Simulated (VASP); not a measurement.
Wanted: the native input for a VASP 6.6.1 run.

- Task: relaxation of cell and atoms
- Functional: PBE
- Potentials or basis: VASP PAW PBE potentials, release 64 (Be, S)
- Cutoff: 600 eV
- k mesh: 4 × 4 × 4
- Occupations: gaussian, width 0.2 eV
- Spin: no spin polarisation
- Dipole correction: no
- Further INCAR settings: ALGO = Normal; EDIFF = 1e-07; IBRION = 2; EDIFFG = -0.08; NSW = 36; ISIF = 3

The structure of Be6S lies in POSCAR:

```
Be6S
1.0
   -2.8262857900      2.8262857900      2.7990720100
    2.8262857900     -2.8262857900      2.7990720100
    2.8262857900      2.8262857900     -2.7990720100
Be S
6 1
Direct
    0.0000000000      0.7085205900      0.7085205900
    0.0000000000      0.2914794100      0.2914794100
    0.7116465600      0.7116465600      0.0000000000
    0.2883534400      0.2883534400      0.0000000000
    0.7085205900      0.0000000000      0.7085205900
    0.2914794100      0.0000000000      0.2914794100
    0.0000000000      0.0000000000      0.0000000000
```

The cell was generated, and may not be a known phase.

The input as run:

INCAR

```
ALGO = Normal
EDIFF = 1E-7
EDIFFG = -0.08
ENCUT = 600
GGA = PE
GGA_COMPAT = False
IBRION = 2
ISIF = 3
ISMEAR = 0
LASPH = True
LCHARG = False
LREAL = False
LWAVE = False
NELM = 120
NELMIN = 4
NSW = 36
PREC = Accurate
SIGMA = 0.2
```

KPOINTS

```
k-points
0
Gamma
  4 4 4
```

Potentials or basis: VASP PAW PBE potentials, release 64 (Be, S).

Command:

```bash
$ cat potpaw_PBE.64/Be/POTCAR potpaw_PBE.64/S/POTCAR > POTCAR
$ mpirun -np 1 vasp_std > vasp.out
```

It gave:

- Relaxed volume: 14.72 Å³/atom
- Relaxed cell: a = 5.116 Å, b = 5.116 Å, c = 5.116 Å, α = 109.57°, β = 109.57°, γ = 109.27°
- Space group after relaxing (to 0.1 Å): Im-3m (No. 229)
- Energy gained by relaxing: 1116.4 meV/atom
- Ionic steps: 6
- Pressure after relaxing: -0.4 GPa
- Largest force after relaxing: 0.059 eV/Å

Caveat: the k points lie up to 0.38 Å⁻¹ apart in the final cell; the volume moved by over 15 % at a fixed basis, so the end points are rough; the highest band isn't always empty, so the run may have too few bands; the relaxation stopped at a loose force limit of 0.08 eV/Å, so its end isn't a converged minimum.

Wall time 110 s on 1 thread of Intel Xeon 8481C, with other jobs on the host, peak memory 0.24 GiB.

A second look at the settings:

There is a warning in the output of the VASP run above:

```
Your highest band is occupied at some k-points! Unless you are
performing a calculation for an insulator or semiconductor, without
unoccupied bands, you have included TOO FEW BANDS!! Please increase
the parameter NBANDS in file INCAR to ensure that the highest band
is unoccupied at all k-points. It is always recommended to include
a few unoccupied bands to accelerate the convergence of
molecular-dynamics runs (even for insulators or semiconductors),
since the presence of unoccupied bands improves wavefunction
prediction and helps to suppress 'band-crossings'.
```

With 13 bands the highest one wasn't always empty. A run without an empty band can't tell whether further states should be occupied, and if they should, its results are off.

So the calculation was run again with this line in the INCAR, and nothing else changed:

```
NBANDS = 19
```

The warning no longer appears.

|  | first run | second run |
| --- | --- | --- |
| relaxed volume per atom (Å³) | 14.72 | 14.72 |
| relaxed length of the first cell vector (Å) | 5.116 | 5.116 |

Here the values hardly move, which could only be known by checking.

Both runs used VASP 6.6.1, the later one in a build with local bug fixes. The second took 158 s on one core of an Intel Xeon Platinum 8375C, on a shared host.
